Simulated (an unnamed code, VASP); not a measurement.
# GaP in two plane-wave programs, part 2 of 2

Wanted: the spread between two codes on one cell, functional and k mesh. The cell is taken from a series of runs on this material, whose earlier steps may have relaxed, scaled, displaced or heated it; both programs get it as it stands.

VASP 6.6.1 and the unnamed code.

So far: Starting point; VASP: G0W0 gap, PBE0 form with 50 % exact exchange.

## Step 3: unnamed code: G0W0 gap, PBE0 form with 50 % exact exchange

Level of this step: the unnamed code beside VASP: G0W0 on Kohn-Sham DFT, plane waves, PBE0 form with 50 % exact exchange (unnamed code).

The unnamed code runs on its PAW soft_1 files.

The same cell, functional and mesh now go to the unnamed code, which takes its cutoff from its data sets.

The input, input.yaml:

```yaml
crystal:
  lattice:
    - [0.0, 2.72525, 2.72525]
    - [2.72525, 0.0, 2.72525]
    - [2.72525, 2.72525, 0.0]
  atoms:
    - { symbol: Ga, position: [0.0, 0.0, 0.0] }
    - { symbol: P, position: [0.25, 0.25, 0.25] }
kpoints:
  mp_grid: { grid: [6, 6, 6] }
hamiltonian:
  xc: { exchange: pbe, correlation: pbe, exx: { coeff: 0.5 } }
  pseudopotentials: { kind: paw, paw: { folder: soft_1 } }
scf:
  occupations: { method: fixed }
gw:
  n_empty_bands: 168
  ecut_chi: 150.0
  qp_bands: [v2, c2]
  qp_kpoints: band_edges
  screening: { model: contour_deformation }
```

Command:

```
> dft run input.yaml --threads 3 --pin off --max-ram 92160MiB --backend cuda --events-out ev --progress --plain --runs-dir out --devices 1 --max-vram 13GiB
```

Numbers of over 12 decimals in the logs are rounded to 6 here.

Output:

```text
GPUs: using 1 of 1 available (devices: 1).
Engine: dft, x86_64-unknown-linux-gnu
Pseudopotentials: kind: paw
Pseudopotential: Ga, paw, valence charge 13, recommended cutoff 420 eV (normal), soft_1/Ga.paw
Pseudopotential: P, paw, valence charge 5, recommended cutoff 420 eV (normal), soft_1/P.paw
Functional definition: unnamed
  parameter a_1 = 0.5
  exchange = (1 - a_1)*pbe_x + a_1*exact_x
  correlation = pbe_c
davidson cushion auto → on  (no smearing: the cushion is to keep the highest requested band from converging to the state above it; pin scf.eigensolver.cushion to override)
device memory: the entry about to start is reckoned to put 0.4 GiB on a device that reports 69.8 GiB free (of which the cap on the GPU budget leaves the run 13.0 GiB)
GPU FFT provider: cuFFT
GPU libraries: cuBLAS 13.8.2, cuFFT 12.4.0, cuSOLVER 12.3.4
Crystal: 2 atoms, lattice volume = 40.481 Å³
Basis set: ecut = 420 eV, 749 PW (Γ)
Bands: 13, of which v1, the nominal top of the filled ones, is band 9 counted from 1 (8 counted from 0)
Symmetry: 24 space group operations
Space group: F-43m (ITA 216), of the structure as read, at distance tolerance 3.4e-5 Å
k-points: 16 of 216 (time reversal used)
Non-local potential: Ga, projectors of the file, l = 0: 2, l = 1: 2, l = 2: 3, l = 3: 1
Non-local potential: P, projectors of the file, l = 0: 2, l = 1: 2, l = 2: 1
PAW form: soft (Blöchl's): semilocal exchange-correlation on the pseudo side does not see the compensation charge
PAW frozen core: Ga, regenerated for the run's functional, and the local potential with it (the file was generated under x = pbe(κ = 0.804, μ = 0.219515), c = pbe(β = 0.066725))
PAW frozen core: P, regenerated for the run's functional, and the local potential with it (the file was generated under x = pbe(κ = 0.804, μ = 0.219515), c = pbe(β = 0.066725))
PAW one-centre angular grid: Ga, 590 points (default); XC on 64 Gauss nodes
PAW one-centre angular grid: P, 110 points (default); XC on 64 Gauss nodes
Initial density: superposition of atomic densities (chi_scale 0.1, normalization cell, long waves kept (reshape's long-wave potential 0.00 eV rms))
Initial wavefunctions: pseudopotential atomic-orbital guess
GPU buffer pool allocated for 19683 grid points (all kernels)
GPU transforms: local potential and band sums: pruned to the plane-wave sphere, on 25×25×25
Functional: x = pbe(κ = 0.804, μ = 0.219515), c = pbe(β = 0.066725), warm-up for x = 0.5 pbe(κ = 0.804, μ = 0.219515) + 0.5 exact, c = pbe(β = 0.066725)
SCF iter   1: F=—  HF=-4539.658174 eV  |F-HF|=—  |Δ(HF+E_count)|=         —  Δρ=4.55e-2  dr2=6.87e-1  ethr=1.00e-1  ⟨swp⟩=5.2  Hψ=704  notcnv=0
preconditioner: auto → none  [insulator: Δε(μ)=1.923 eV  Ē_g=15.353 eV  n_scr=14 (ndim 8)  ℏωp=24.8 eV  f_vac=0.000]
SCF iter   2: F=—  HF=-4539.543542 eV  |F-HF|=—  |Δ(HF+E_count)|=   1.15e-1  Δρ=2.28e-2  dr2=1.12e-1  ethr=3.82e-3  ⟨swp⟩=3.5  Hψ=570  notcnv=0
SCF iter   3: F=—  HF=-4539.542180 eV  |F-HF|=—  |Δ(HF+E_count)|=   1.36e-3  Δρ=5.90e-3  dr2=1.37e-2  ethr=6.21e-4  ⟨swp⟩=3.1  Hψ=587  notcnv=0
iter 4 solved again at ethr=4.64e-6 eV; its pass at ethr=7.63e-5 eV (dr2=8.35e-4 eV) is discarded
SCF iter   4: F=—  HF=-4539.536936 eV  |F-HF|=—  |Δ(HF+E_count)|=   5.24e-3  Δρ=2.39e-3  dr2=8.19e-4  ethr=4.64e-6  ⟨swp⟩=2.3  Hψ=1197  notcnv=0
SCF iter   5: F=-4539.536747 eV  HF=-4539.536739 eV  |F-HF|=8.15e-6  |Δ(HF+E_count)|=   1.97e-4  Δρ=4.79e-4  dr2=4.32e-5  ethr=4.55e-6  ⟨swp⟩=3.0  Hψ=562  notcnv=0
SCF 1 stopped early in 5 iterations: F = -4539.536747 eV  dr2 = 4.32e-5
  greatest PAW one-centre occupation: 0.994 electrons in one spin orbital (limit 2), on the Ga atom at site 0 (counted from 0), in its partial waves of l = 2
device memory: the entry about to start is reckoned to put 1.2 GiB on a device that reports 71.5 GiB free (of which the cap on the GPU budget leaves the run 13.0 GiB)
GPU FFT provider: cuFFT
GPU libraries: cuBLAS 13.8.2, cuFFT 12.4.0, cuSOLVER 12.3.4
Initial density: handed on by an earlier stage of this run
Initial wavefunctions: those handed on with the density
GPU buffer pool allocated for 19683 grid points (all kernels)
GPU transforms: local potential and band sums: pruned to the plane-wave sphere, on 25×25×25
Functional: x = 0.5 pbe(κ = 0.804, μ = 0.219515) + 0.5 exact, c = pbe(β = 0.066725)
Exchange kernel: α = 0.5000, full range, Wigner–Seitz truncation, v(0) = 14713.4324 eV·Å³, q-mesh 6×6×6, nearest image of the exchange supercell L = 23.12 Å, pair-density grid 15×15×15, without the augmentation charges, whose exchange is taken in its separable form by FFT convolution over the k-point mesh (sized by the pseudopotential files, 24×24×24 at the most), smooth part of the exact exchange by density-matrix convolution in up to 2.51 GiB of GPU memory as planned if the GPU has room (build and FFT work areas not counted)
Frozen-core exchange: fock
[...]
SCF iter   2: F=—  HF=-4542.257413 eV  |F-HF|=—  |Δ(HF+E_count)|=   4.18e-5  Δρ=8.78e-5  dr2=3.01e-6  ethr=9.49e-8  ⟨swp⟩=4.0  Hψ=865  notcnv=0
SCF iter   3: F=—  HF=-4542.257416 eV  |F-HF|=—  |Δ(HF+E_count)|=   3.05e-6  Δρ=4.17e-5  dr2=6.21e-7  ethr=1.13e-8  ⟨swp⟩=3.6  Hψ=600  notcnv=0  defer=1
[...]
NSCF: frozen V_eff on 1 k-points
device memory: the entry about to start is reckoned to put 0.3 GiB on a device that reports 66.2 GiB free (of which the cap on the GPU budget leaves the run 13.0 GiB)
NSCF: frozen V_eff on 1 k-points
hybrid SCF converged: 3 outer / 12 inner (+5 warm-up), last move |dexx| = 5.77e-8 eV, tail = 8.98e-8 eV
Stability not checked: this state was not tested for a lower state beside it, because the functional holds exact exchange (a hybrid, or Hartree-Fock), whose exchange loop this test does not read (fock_operator; see scf.lower_state_search)
Free energy (F): -4542.257417 eV
Frozen-core exchange: fock
Harris-Foulkes:  -4542.257417 eV  (|F-HF|=6.25e-9)
Internal energy: -4542.257417 eV  (E = F + TS)
E sigma→0 (E₀):  -4542.257417 eV
Fermi energy:    5.449389 eV
--- Per-component energies (eV) ---
  E_band       = -148.705527
  E_kinetic    = 179.198839
  E_local      = -1681.293215  (includes V_loc(G=0)·N_el)
  E_nonlocal   = -58.851209
  E_hartree    = 1025.673535
  E_xc         = -73.960088
  E_vxc        = -64.432186  (∫ρ·V_xc dr)
  E_exx        = -127.933939  (= α·E_x^exact, valence–valence)
  E_paw        = -2492.372874  (= ΣΔE_a)
  E_vpaw       = -318.801475  (= ΣTr[D̂ρ^β])
  E_aug_tail   = -0.000216  (compensation charges beyond the density's cutoff)
  E_ewald      = -1312.644944
  E_core_change = -0.073307  (= ΣΔE_core)
  E_smearing   = -0.000000  (= −TS)
  E_closure    = 0.000000  (closes the sum)
  Σ components = -4542.257417   (vs F -4542.257417, Δ=0.00e0)
--- Band table (eV; the first three rows and the last of 16) ---
  k-point 0: bands = [... 5 lower, -9.7415, 5.4494, 5.4494, 5.4494, 10.6523, 12.5641]
  k-point 1: bands = [... 5 lower, -9.3305, 2.7553, 5.0272, 5.0272, 11.1390, 13.2027]
  k-point 2: bands = [... 5 lower, -8.2246, -0.7647, 4.3787, 4.3787, 10.4935, 13.5837]
  k-point 15: bands = [... 5 lower, -6.2071, -2.3571, 1.3940, 1.5815, 11.8693, 12.3573]
  guard bands above this table: 2 of the run's 13 bands. The solve was not asked for them (output.publish_guard_bands: true or output.eigenvalues: true publishes all)
--- G₀W₀: contour deformation, 6 samples at zero and on the imaginary axis and 2 off it, 216 q-points, 168 empty bands' worth ---
  eigenvalues of the whole cell's RPA ε∞ on this k-mesh (on a slab, of 1 + 4πα/V) = 5.3958, 5.3958, 5.3958; static W/v taken at q = 0 is 0.185330
  bands read: the sum over 177 bands ends inside a degenerate multiplet in 2 slots, whose members it reads at an even weight; the widest, k=0: bands 177 to 179 (counted from 1) at 1/3 each
  gw.qp_kpoints: band_edges: 8 of 16 stored k-points solved, in 1 pass; an edge of the gap read off the rows below is read off those points alone
    valence top: of the k-points left out ik 8 came nearest to being solved in a further pass, in band 9 (counted from 1, as in the quasiparticle table): it holds the edge there only if its correction is more favourable than any solved in that band by at least 0.394 eV; those differ by 0.201 eV
    conduction bottom: of the k-points left out ik 10 came nearest to being solved in a further pass, in band 10 (counted from 1, as in the quasiparticle table): it holds the edge there only if its correction is more favourable than any solved in that band by at least 0.490 eV; those differ by 0.088 eV
    ik  band        ε_KS         Σx   Σc(E_QP)       V_xc       Z   E_QP_lin       E_QP  E_QP is
     0     8      5.4494   -17.0134     0.9456   -16.6635  0.8321     6.0435     6.0452  root
     0     9      5.4494   -17.0134     0.9456   -16.6635  0.8321     6.0435     6.0452  root
     0    10     10.6523    -9.7339    -3.8842   -12.8514  0.8387     9.8886     9.8855  root
     0    11     12.5641    -7.0709    -3.8379   -10.1388  0.8381    11.7976    11.7940  root
     1     8      5.0272   -16.7785     1.0078   -16.3881  0.8310     5.6427     5.6445  root
     1     9      5.0272   -16.7785     1.0078   -16.3881  0.8310     5.6427     5.6445  root
     1    10     11.1390    -8.6172    -3.8143   -11.6807  0.8396    10.3912    10.3881  root
     1    11     13.2027    -7.1432    -3.9578   -10.2874  0.8340    12.3934    12.3891  root
     2     8      4.3787   -16.5916     1.1418   -16.1089  0.8285     5.0356     5.0379  root
     2     9      4.3787   -16.5916     1.1418   -16.1089  0.8285     5.0356     5.0379  root
     2    10     10.4935    -8.5293    -3.6723   -11.4909  0.8429     9.7853     9.7828  root
     2    11     13.5837    -6.7373    -4.0015    -9.9059  0.8334    12.7555    12.7508  root
     3     8      4.1198   -16.5510     1.2020   -16.0230  0.8274     4.7914     4.7938  root
     3     9      4.1198   -16.5510     1.2020   -16.0230  0.8274     4.7914     4.7938  root
     3    10     10.2301    -8.6490    -3.6254   -11.5756  0.8436     9.5338     9.5313  root
     3    11     13.4305    -6.5270    -3.9534    -9.6609  0.8354    12.6155    12.6110  root
     4     8      4.2896   -16.3982     1.1310   -15.9285  0.8287     4.9485     4.9508  root
     4     9      4.2896   -16.3982     1.1310   -15.9285  0.8287     4.9485     4.9508  root
     4    10     11.3177    -7.0718    -3.6718   -10.0203  0.8431    10.5973    10.5944  root
     4    11     12.6039    -8.7653    -4.0355   -11.9490  0.8315    11.7566    11.7521  root
     6     8      2.4769   -16.0906     1.4589   -15.4134  0.8201     3.2546     3.2586  root
     6     9      3.5189   -16.2998     1.3114   -15.6995  0.8250     4.2270     4.2300  root
     6    10     11.2816    -7.6977    -3.6982   -10.6530  0.8416    10.5418    10.5387  root
     6    11     13.4431    -7.0566    -4.0323   -10.2264  0.8318    12.5857    12.5806  root
     9     8      2.7897   -16.0838     1.4646   -15.3813  0.8212     3.5482     3.5519  root
     9     9      2.7897   -16.0838     1.4646   -15.3813  0.8212     3.5482     3.5519  root
     9    10     10.0355    -6.8244    -3.4520    -9.5978  0.8485     9.3591     9.3568  root
     9    11     11.3695    -6.6264    -3.7078    -9.5719  0.8433    10.6105    10.6072  root
    12     8      2.2277   -16.0093     1.5952   -15.2110  0.8177     3.0202     3.0246  root
    12     9      2.2277   -16.0093     1.5952   -15.2110  0.8177     3.0202     3.0246  root
    12    10      9.7933    -6.2827    -3.4062    -8.9951  0.8505     9.1019     9.0994  root
    12    11     10.1925    -7.1957    -3.5134   -10.0248  0.8465     9.5105     9.5082  root
```

Wall time 32 s (1 × NVIDIA H100 80GB HBM3 (shared by up to 6 runs) with 3 threads of AMD EPYC 7R13 (Zen 3), shared host); peak memory 1.3 GiB.

Reading the cycles: dr2 is the Hartree energy of the density residual (eV), the measure of convergence; HF is the Harris–Foulkes estimate of the energy, which meets the free energy F at convergence.

## Step 4: Side by side

Known differences besides the potentials themselves: exact exchange at q = 0 is treated differently, which shows on coarse meshes; VASP keeps PBE cores, the unnamed code makes them for the functional; fixed occupations in the unnamed code, narrow Gaussian smearing in VASP; the cutoff is 420 eV in the unnamed code and 430 eV in VASP; the unnamed code integrates over frequency by contour deformation, VASP on a grid of NOMEGA points; the unnamed code's G0W0 levels solve the quasiparticle equation, VASP's are linearised. Total energies have different zeros and are not compared.

The two programs side by side:

```csv
quantity,unnamed code,VASP,difference
G0W0 gap on the mesh (eV),3.05,2.67,+0.39
Kohn-Sham gap under it (eV),4.34,2.98,+1.37
```

## Step 5: What came out

```yaml
difference_in_g0w0_gap_on_the_mesh_g0w0_gap_pbe0_form_with_50_exact_exchange: 0.39 eV
```

In words: The difference in G0W0 gap on the mesh is 0.39 eV (G0W0 gap, PBE0 form with 50 % exact exchange). Part of the difference in the G0W0 gap can come from VASP's linearised levels. Such differences can come from data sets, numerical settings and the points named under the comparisons, not from the functional's error against experiment.

## Correction: the share of exact exchange, and the frequency grid

The run discussed here is shown in an earlier part, not in this one.

The two programs did not start from the same functional. The comparison was meant to have 50 % exact exchange, as the headings say and as the unnamed code was given, but the INCAR of VASP's G0W0 run has AEXX = 0.25. That is a valid input, so VASP had no reason to object, and the first comparison says nothing about the programs. The ground state, the empty bands and the GW step all have to be run again with the right share.

The frequency grid is coarse too. NOMEGA = 64 has to cover frequencies up to 190 eV, and near 10 eV its points are 0.40 eV apart. Unless CSHIFT is set, fewer frequencies also mean a wider broadening of the response, and a wide broadening shifts the quasiparticle levels.

The cure is more frequencies, with the end of the grid's dense part (OMEGAMAX) set by hand. CSHIFT is fixed as well, or the broadening would change with every grid. After a fresh ground state and empty bands, the GW step runs with these changes:

```diff
-AEXX = 0.25
+AEXX = 0.5
-NOMEGA = 64
+NOMEGA = 384
+MAXMEM = 1400
+OMEGAMAX = 30
+CSHIFT = 0.2
```

MAXMEM only caps each rank's memory. The series that tests it:

| run | NOMEGA | OMEGAMAX (eV) | CSHIFT (eV) | spacing near 10 eV (eV) | gap (eV) |
| --- | --- | --- | --- | --- | --- |
| first run | 64 | default | default | 0.40 | 2.665 |
| with AEXX mended | 64 | default | default | 0.45 | 3.127 |
| test | 192 | 30 | 0.4 | 0.30 | 3.131 |
| test | 192 | 30 | 0.2 | 0.30 | 3.123 |
| rerun | 384 | 30 | 0.2 | 0.15 | 3.122 |

Doubling the grid from 192 to 384 points moves the gap by 1 meV. Halving the broadening from 0.4 to 0.2 eV moves it by 8 meV. So the frequency integration is now good to about 0.02 eV. The first run was on 8 MPI ranks of Intel Xeon 6975P-C (Granite Rapids), shared host. The new runs used another build of VASP 6.6.1, on 8 MPI ranks of AMD EPYC (Zen 4) in a virtual machine, shared host.

The quasiparticle gap on this mesh is 3.12 eV, not 2.67 eV: the first set-up put it 0.46 eV (15 %) too low. The reruns keep the bands, response cutoff and k mesh of the first, so they say nothing about convergence in those.

Beside the unnamed code, whose run is unchanged:

| quantity (eV) | unnamed code | VASP, first | VASP, rerun | difference, first | difference, rerun |
| --- | --- | --- | --- | --- | --- |
| G0W0 gap | 3.05 | 2.67 | 3.12 | +0.39 | -0.07 |
| starting gap | 4.34 | 2.98 | 4.38 | +1.37 | -0.04 |

The two programs' G0W0 gaps were 0.39 eV apart, and now are 0.07 eV apart. Most of the first difference came from VASP's set-up.

[Lines on the potential files, build, host, timing and source positions are cut from VASP's logs without a mark.]

[Logs are printed without paths, hosts, clocks, repeated set-up lines and the standing remarks that a program may print on its own settings, such as how far it seeks lower states.]

[Hosts, paths, dates, database ids (printed as entryN), source tags and the programs' standing remarks are cut or masked in the printed files.]
